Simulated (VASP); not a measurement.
# Ta2N: interstitial N from one void to a neighbouring one, part 4 of 4

Wanted: the minimum-energy path in Ta2N for this move: interstitial N from one void to a neighbouring one. The start is a computed cell from the Materials Project.

VASP 6.6.1; LDA; plane waves and PAW (Ta, N).

So far. Step 3 (Relax the start): The run ended after 10 ionic steps, 0.542 eV below its first step, once the forces on the free atoms met EDIFFG = -0.05. Step 4 (Relax the end): The run ended after 8 ionic steps, 0.531 eV below its first step, once the forces on the free atoms met EDIFFG = -0.05.

### Step 5. Nudged elastic band

Images on a straight line between the ends relax across the path, while springs keep them spaced along it.

The input, INCAR:

```
SYSTEM = Ta16N9
PREC = Normal
ENCUT = 400
EDIFF = 1E-05
NELM = 120
ISMEAR = 1
SIGMA = 0.15
LREAL = Auto
ALGO = Fast
GGA = CA
NBANDS = 81
LASPH = .TRUE.
LWAVE = .FALSE.
LCHARG = .FALSE.
IMAGES = 3
SPRING = -5
IBRION = 1
POTIM = 0.3
NSW = 60
EDIFFG = -0.05
ISYM = 0
ISIF = 0
```

The input, POSCAR:

```
Ta16N9
1.0
    6.1465399382      0.0000000000      0.0000000000
   -3.0732699690      5.3230597318      0.0000000000
    0.0000000000      0.0000000000      9.5248341132
Ta N
16 9
Direct
    0.1663747814      0.3325841416      0.1262731358
    0.1668851258      0.3349021424      0.6276793724
    0.1663257120      0.8341752677      0.1260460563
    0.1667970691      0.8324010436      0.6277273727
    0.6669162799      0.3337420894      0.1235589148
    0.6661841012      0.3333114523      0.6320403088
    0.6675466945      0.8341901817      0.1259376266
    0.6641516951      0.8323061566      0.6278655036
    0.3314790400      0.1657791751      0.3737948417
    0.3352416086      0.1676216867      0.8717300889
    0.3325209989      0.6662707156      0.3761336312
    0.3332352339      0.6665951410      0.8677317713
    0.8328998989      0.1657038395      0.3736659886
    0.8325480378      0.1675975891      0.8720634326
    0.8330242906      0.6673079809      0.3734443564
    0.8325192278      0.6651418752      0.8721974660
    0.0005235997      0.0004994418      0.9877359095
    0.9989801926      0.9996285424      0.5119583476
    0.0080338196      0.5039581813      0.9989448892
    0.9913813137      0.4958786962      0.5007794407
    0.4959797846      0.9922381613      0.9988275815
    0.5032661512      0.0076936263      0.5009734359
    0.4958020758      0.5040086997      0.9989055430
    0.5034605715      0.4959604685      0.5008131934
    0.9995144584      0.9998874667      0.2498420595
```

The input, KPOINTS:

```
Automatic mesh
0
Gamma
3 3 2
0 0 0
```

The input, 00/POSCAR:

```
Ta16N9
1.0
    6.1465399382      0.0000000000      0.0000000000
   -3.0732699690      5.3230597318      0.0000000000
    0.0000000000      0.0000000000      9.5248341132
Ta N
16 9
Direct
    0.1663747814      0.3325841416      0.1262731358
    0.1668851258      0.3349021424      0.6276793724
    0.1663257120      0.8341752677      0.1260460563
    0.1667970691      0.8324010436      0.6277273727
    0.6669162799      0.3337420894      0.1235589148
    0.6661841012      0.3333114523      0.6320403088
    0.6675466945      0.8341901817      0.1259376266
    0.6641516951      0.8323061566      0.6278655036
    0.3314790400      0.1657791751      0.3737948417
    0.3352416086      0.1676216867      0.8717300889
    0.3325209989      0.6662707156      0.3761336312
    0.3332352339      0.6665951410      0.8677317713
    0.8328998989      0.1657038395      0.3736659886
    0.8325480378      0.1675975891      0.8720634326
    0.8330242906      0.6673079809      0.3734443564
    0.8325192278      0.6651418752      0.8721974660
    0.0005235997      0.0004994418      0.9877359095
    0.9989801926      0.9996285424      0.5119583476
    0.0080338196      0.5039581813      0.9989448892
    0.9913813137      0.4958786962      0.5007794407
    0.4959797846      0.9922381613      0.9988275815
    0.5032661512      0.0076936263      0.5009734359
    0.4958020758      0.5040086997      0.9989055430
    0.5034605715      0.4959604685      0.5008131934
    0.9995144584      0.9998874667      0.2498420595
```

The input, 01/POSCAR:

```
Ta16N9
1.0
    6.1465399382      0.0000000000      0.0000000000
   -3.0732699690      5.3230597318      0.0000000000
    0.0000000000      0.0000000000      9.5248341132
Ta N
16 9
Direct
    0.1665928296      0.3330163000      0.1258990388
    0.1671197160      0.3341832638      0.6275715888
    0.1662939989      0.8335697200      0.1258239863
    0.1671311435      0.8330809347      0.6275211968
    0.6673296968      0.3337500557      0.1239923994
    0.6659419620      0.3329804588      0.6306814847
    0.6675604143      0.8340359688      0.1251914149
    0.6648270557      0.8324335330      0.6286336332
    0.3320867163      0.1658040350      0.3740040087
    0.3350696007      0.1673467469      0.8705564124
    0.3325605874      0.6659666726      0.3752759344
    0.3340393474      0.6667892679      0.8686377082
    0.8333168298      0.1660888668      0.3734061122
    0.8327311410      0.1667721792      0.8718113058
    0.8334746950      0.6668788409      0.3733626508
    0.8328343016      0.6657205922      0.8718111645
    0.0025890111      0.0013035143      0.9903175700
    0.9974286138      0.9987270935      0.5089333748
    0.0061344027      0.5028877526      0.9958470556
    0.9937961134      0.4968398467      0.5034064521
    0.4961291938      0.9951327796      0.9986979804
    0.5034941488      0.0046051868      0.5006312182
    0.4963559478      0.5010760502      0.9987001376
    0.5036168152      0.4986863205      0.5005542563
    0.9997800938      1.1247715331      0.2496202720
```

The input, 02/POSCAR:

```
Ta16N9
1.0
    6.1465399382      0.0000000000      0.0000000000
   -3.0732699690      5.3230597318      0.0000000000
    0.0000000000      0.0000000000      9.5248341132
Ta N
16 9
Direct
    0.1668108778      0.3334484584      0.1255249418
    0.1673543063      0.3334643852      0.6274638051
    0.1662622858      0.8329641722      0.1256019164
    0.1674652179      0.8337608258      0.6273150208
    0.6677431138      0.3337580220      0.1244258839
    0.6656998228      0.3326494652      0.6293226606
    0.6675741341      0.8338817558      0.1244452032
    0.6655024163      0.8325609094      0.6294017627
    0.3326943926      0.1658288950      0.3742131757
    0.3348975928      0.1670718070      0.8693827359
    0.3326001760      0.6656626296      0.3744182375
    0.3348434609      0.6669833949      0.8695436452
    0.8337337607      0.1664738942      0.3731462358
    0.8329142442      0.1659467694      0.8715591791
    0.8339250994      0.6664497008      0.3732809453
    0.8331493754      0.6662993092      0.8714248630
    0.0046544224      0.0021075868      0.9928992306
    0.9958770350      0.9978256446      0.5059084020
    0.0042349857      0.5018173238      0.9927492220
    0.9962109132      0.4978009972      0.5060334635
    0.4962786030      0.9980273978      0.9985683793
    0.5037221463      0.0015167474      0.5002890006
    0.4969098197      0.4981434007      0.9984947322
    0.5037730590      0.5014121725      0.5002953192
    1.0000457291      1.2496555994      0.2493984846
```

The input, 03/POSCAR:

```
Ta16N9
1.0
    6.1465399382      0.0000000000      0.0000000000
   -3.0732699690      5.3230597318      0.0000000000
    0.0000000000      0.0000000000      9.5248341132
Ta N
16 9
Direct
    0.1670289260      0.3338806168      0.1251508447
    0.1675888966      0.3327455065      0.6273560214
    0.1662305728      0.8323586244      0.1253798464
    0.1677992923      0.8344407169      0.6271088448
    0.6681565308      0.3337659884      0.1248593684
    0.6654576836      0.3323184716      0.6279638366
    0.6675878539      0.8337275428      0.1236989915
    0.6661777768      0.8326882858      0.6301698923
    0.3333020689      0.1658537549      0.3744223427
    0.3347255849      0.1667968672      0.8682090594
    0.3326397646      0.6653585865      0.3735605406
    0.3356475744      0.6671775218      0.8704495822
    0.8341506916      0.1668589215      0.3728863594
    0.8330973474      0.1651213596      0.8713070524
    0.8343755038      0.6660205608      0.3731992398
    0.8334644491      0.6668780262      0.8710385614
    0.0067198338      0.0029116593      0.9954808912
    0.9943254561      0.9969241957      0.5028834292
    0.0023355688      0.5007468951      0.9896513883
    0.9986257130      0.4987621476      0.5086604749
    0.4964280122      1.0009220160      0.9984387782
    0.5039501439     -0.0015716921      0.4999467829
    0.4974636916      0.4952107512      0.9982893267
    0.5039293027      0.5041380245      0.5000363821
    1.0003113644      1.3745396658      0.2491766971
```

The input, 04/POSCAR:

```
Ta16N9
1.0
    6.1465399382      0.0000000000      0.0000000000
   -3.0732699690      5.3230597318      0.0000000000
    0.0000000000      0.0000000000      9.5248341132
Ta N
16 9
Direct
    0.1672469742      0.3343127752      0.1247767477
    0.1678234868      0.3320266279      0.6272482378
    0.1661988597      0.8317530767      0.1251577764
    0.1681333667      0.8351206080      0.6269026689
    0.6685699477      0.3337739547      0.1252928530
    0.6652155444      0.3319874781      0.6266050125
    0.6676015737      0.8335733299      0.1229527798
    0.6668531374      0.8328156622      0.6309380218
    0.3339097452      0.1658786148      0.3746315097
    0.3345535770      0.1665219274      0.8670353829
    0.3326793531      0.6650545435      0.3727028438
    0.3364516879      0.6673716488      0.8713555191
    0.8345676225      0.1672439488      0.3726264830
    0.8332804506      0.1642959497      0.8710549256
    0.8348259082      0.6655914208      0.3731175342
    0.8337795229      0.6674567432      0.8706522599
    0.0087852452      0.0037157318      0.9980625517
    0.9927738773      0.9960227468      0.4998584564
    0.0004361518      0.4996764664      0.9865535547
    1.0010405127      0.4997232981      0.5112874863
    0.4965774214      1.0038166343      0.9983091771
    0.5041781415     -0.0046601315      0.4996045652
    0.4980175636      0.4922781017      0.9980839213
    0.5040855464      0.5068638765      0.4997774450
    1.0005769998      1.4994237322      0.2489549096
```

Potentials, in the order of the species: Ta and N (LDA family, release 64).

Run with:

```bash
mpirun -np 3 vasp_std
```

Log:

```text
[banner, memory and clock lines left out]
running    3 mpi-ranks, on    1 nodes
 each image running on    1 cores
[...]
01/POSCAR found :  2 types and      25 ions
 LDA part: xc-table for (Slater(with rela. corr.)+CA(PZ))
 , standard interpolation
[...]
00/POSCAR found :  2 types and      25 ions
[...]
04/POSCAR found :  2 types and      25 ions
 POSCAR, INCAR and KPOINTS ok, starting setup
[...]
entering main loop
       N       E                     dE             d eps       ncg     rms          rms(c)
DAV:   1     0.378228716955E+03    0.37823E+03   -0.49218E+04  1620   0.112E+03
DAV:   2    -0.283114339416E+03   -0.66134E+03   -0.63854E+03  2102   0.240E+02
DAV:   3    -0.336676726694E+03   -0.53562E+02   -0.51833E+02  2144   0.657E+01
DAV:   4    -0.338251482993E+03   -0.15748E+01   -0.15393E+01  2088   0.108E+01
[...]
RMM:  13    -0.307329812540E+03   -0.66550E-04   -0.16386E-03  1903   0.877E-02    0.492E-02
RMM:  14    -0.307329825423E+03   -0.12883E-04   -0.37493E-04  1806   0.369E-02    0.150E-02
RMM:  15    -0.307329827476E+03   -0.20537E-05   -0.78650E-05  1442   0.193E-02
   1 F= -.30732983E+03 E0= -.30733046E+03  d E =-.307330E+03
[... from here on, the cycles between the ionic steps are left out ...]
   2 F= -.30873255E+03 E0= -.30873018E+03  d E =-.140272E+01
   6 F= -.31006968E+03 E0= -.31006809E+03  d E =-.168563E+00
  11 F= -.31046838E+03 E0= -.31046796E+03  d E =-.580424E-01
  16 F= -.31071431E+03 E0= -.31071621E+03  d E =-.258119E-01
  21 F= -.31080075E+03 E0= -.31080230E+03  d E =-.165972E-01
  26 F= -.31083759E+03 E0= -.31083919E+03  d E =-.122338E-01
  31 F= -.31083857E+03 E0= -.31084009E+03  d E =0.358973E-01
  36 F= -.31081600E+03 E0= -.31081743E+03  d E =0.185686E-01
  41 F= -.31069964E+03 E0= -.31070092E+03  d E =0.191138E-01
  46 F= -.31069496E+03 E0= -.31069621E+03  d E =-.402676E-02
  51 F= -.31069473E+03 E0= -.31069613E+03  d E =0.693330E-02
  56 F= -.31063289E+03 E0= -.31063426E+03  d E =0.920341E-02
  59 F= -.31062225E+03 E0= -.31062361E+03  d E =-.471148E-03
  60 F= -.31062314E+03 E0= -.31062450E+03  d E =-.881558E-03
 BRION: g(F)=  0.644E-02 g(S)=  0.000E+00 retain N=  2 mean eig= 2.70
 eig:   0.076  5.315
```

Elapsed: 89 min, on 3 MPI ranks of AMD EPYC 7571, shared host; peak memory 0.67 GiB.

Parts of OUTCAR (step 5):

```text
  tangential force (eV/A)        -3.620206
  left and right image   1.618136  1.484306 A

  tangential force (eV/A)        -3.621099
  left and right image   1.617634  1.484053 A

 k-point     1 :       0.0000    0.0000    0.0000
  band No.  band energies     occupation
    ...
     59       7.7233      2.00000
     60       7.8946      2.00019
     61       8.0673      2.02569
     62       8.2916      1.55070
     63       8.3065      1.40608
     64       8.4126      0.30600
     65       8.5461     -0.06689
     66       8.6484     -0.01443
     67       8.7415     -0.00114
     68       8.9780     -0.00000
    ...

 POSITION                                       TOTAL-FORCE (eV/Angst)
 -----------------------------------------------------------------------------------
      0.07825      2.14812      1.08694        -0.562105     -0.178950      0.531873
     -0.22878      1.87061      5.91486         0.182343      0.244791      0.031185
     -1.48785      4.76882      1.17502        -0.347481     -0.071515      0.089873
     -1.74550      4.52592      5.99554         0.200517      0.220808     -0.049052
      3.14823      2.08606      1.22005        -0.463909     -0.036092     -0.199532
      2.83719      1.88789      5.97714         0.219886      0.266670      0.103522
      1.58815      4.77725      1.17159        -0.371599     -0.147142     -0.159532
      1.29135      4.55033      5.98006         0.211015      0.245073      0.033672
      1.23864      1.02497      3.55596         0.365518      0.246441      0.189197
      1.57459      1.16689      8.26673        -0.318018     -0.054899     -0.021395
     -0.29301      3.64710      3.50091         0.273033      0.399456      0.210010
      0.03526      3.82046      8.26893        -0.328781     -0.052098     -0.088754
      4.26701      1.01203      3.63302         0.460880      0.397629     -0.504323
      4.65510      1.14399      8.33456        -0.299193     -0.043334     -0.035323
[...]
-----------------------------------------------------------------------------------
    total drift:                               -0.087065     -0.027684      0.009176

  FREE ENERGIE OF THE ION-ELECTRON SYSTEM (eV)
  ---------------------------------------------------
  free  energy   TOTEN  =      -310.6231353398 eV

  energy  without entropy=     -310.6272189259  energy(sigma->0) =     -310.62449654

  tangential force (eV/A)        -3.625310
  left and right image   1.620129  1.486274 A

[... 5 parts as in an earlier step ...]

[... 10 further parts left out ...]
[key lines of the parts left out:]
E-fermi :   8.3437
```

The band used up its steps before its forces met the threshold, so no barrier is taken from it.

### Step 6. Summary of results

```yaml
result: none
```

**Reading.** The session ends without its result: «nudged elastic band» used up its steps.

### Converging the band

The elastic band in step 5 stopped after 60 ionic steps without meeting its force threshold of 0.05 eV/Å, because NSW = 60 allowed no more. The sign is a missing line: its log doesn't end with «reached required accuracy». So its path isn't yet the one of least energy.

The first run and the new tries:

| run | outcome | wall time |
| --- | --- | --- |
| first run | not converged after 60 ionic steps | 89 min |
| more ionic steps | converged after 267 ionic steps | 37 min |

The first run was on 3 MPI ranks of AMD EPYC 7571, shared host. The rerun used another build of VASP 6.6.1, on 30 MPI ranks of AMD EPYC (Zen 3) in a virtual machine, shared host. The input that worked differs from the first in these lines:

```diff
-NSW = 60
+NSW = 300
```

VASP rounds the bands to 90 for these ranks. Started by `mpirun -np 30 vasp_std`, it ends with:

```text
RMM:   2    -0.310235944896E+03   -0.38944E-04   -0.69683E-04  1800   0.783E-02    0.213E-02
RMM:   3    -0.310235946024E+03   -0.11274E-05   -0.12525E-04  1908   0.267E-02    0.140E-02
RMM:   4    -0.310235944821E+03    0.12024E-05   -0.22817E-05  1227   0.115E-02
 267 F= -.31023594E+03 E0= -.31023526E+03  d E =0.405996E-02
 BRION: g(F)=  0.460E-03 g(S)=  0.000E+00 retain N= 14 mean eig= 2.38
 eig:   7.488  7.488  3.534  3.534  1.841  1.841  2.398  1.983  0.866  0.932
 reached required accuracy - stopping structural energy minimisation
```

The images between the ends now lie at +2.392, +3.195 and +2.236 eV from the start, where the unfinished band had +2.003, +3.183 and +1.996 eV.

[Lines on the potential files, build, host, timing and source positions are cut from VASP's logs without a mark.]

[Logs are printed without paths, hosts, clocks, repeated set-up lines and the standing remarks that a program may print on its own settings, such as how far it seeks lower states.]

[Hosts, paths, dates, database ids (printed as entryN), source tags and the programs' standing remarks are cut or masked in the printed files.]

[Runs that stopped without an error message from VASP are left out.]
